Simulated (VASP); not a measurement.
Set up this calculation in VASP 6.6.1, as the native input.

```
Task                   : dielectric tensor
Functional             : r2SCAN
Potentials or basis    : VASP PAW PBE potentials, release 64 (Ag, Cl)
Cutoff                 : 520 eV
k mesh                 : 6 × 6 × 6
Occupations            : gaussian, width 0.01 eV
Spin                   : no spin polarisation
Dipole correction      : no
Further INCAR settings : ALGO = Normal; EDIFF = 1e-08
```

The structure of AgCl lies in POSCAR:

```
AgCl
1.0
    0.0000000000      2.7731838115      2.7731838115
    2.7731838115      0.0000000000      2.7731838115
    2.7731838115      2.7731838115      0.0000000000
Ag Cl
1 1
Direct
    0.0000000000      0.0000000000      0.0000000000
    0.5000000000      0.5000000000      0.5000000000
```

The input as run:

INCAR

```
  PREC = Accurate
  ENCUT = 520
  EDIFF = 1E-8
  ISMEAR = 0
  SIGMA = 0.01
  LREAL = F
  LASPH = T
  NELM = 60
  ALGO = Normal
  ISIF = 2
  LWAVE = F
  LCHARG = F
  METAGGA = R2SCAN
  LMIXTAU = T
  LCALCEPS = T
```

KPOINTS

```
Automatic mesh
0
Gamma
  6 6 6
```

Potentials or basis: VASP PAW PBE potentials, release 64 (Ag, Cl).

Command:

```sh
$ cat potpaw_PBE.64/Ag/POTCAR potpaw_PBE.64/Cl/POTCAR > POTCAR
$ mpirun -np 1 vasp_std > vasp.out
```

Results of the run:

The band gap on the k mesh is 1.42 eV (least direct gap 3.80 eV). The electronic dielectric tensor (diagonal) is 4.48 and the born charges (mean of the diagonal) is Ag +1.39; Cl -1.39 e.

Run time: 55 min on 1 thread of Intel Xeon 8259CL, with other jobs on the host, peak memory 0.32 GiB.

Checking the settings:

There is a warning in the output of the VASP run above:

```
One or more components of EFIELD_PEAD are too large for comfort. In
all probability, you are too near to the onset of Zener tunneling.
Possible SOLUTIONS:
) Choose a smaller electric field.
) Use a less dense grid of k-points.
```

The finite field is too strong for this gap and k mesh. Near the onset of Zener tunnelling the polarised state is no longer stable, and the response needn't be linear. A weaker field also needs a tight EDIFF, as the signal shrinks with it.

The run was repeated with this line in the INCAR, and nothing else changed:

```
EFIELD_PEAD = 0.002 0.002 0.002
```

The warning no longer appears.

|  | first run | second run |
| --- | --- | --- |
| electronic dielectric constant, mean of the diagonal | 4.48 | 4.49 |
| largest Born charge in size, mean of the diagonal (e) | 1.39 | 1.52 |

With the change the largest Born charge rises by 0.13 e. The weaker field's signal is nearer the noise of the electronic convergence, so the difference is a guide to the uncertainty rather than a correction.

Both runs used VASP 6.6.1, the later one in a build with local bug fixes that don't change this comparison. The second took 19 min on one core of an Intel Xeon Platinum 8375C, on a shared host.
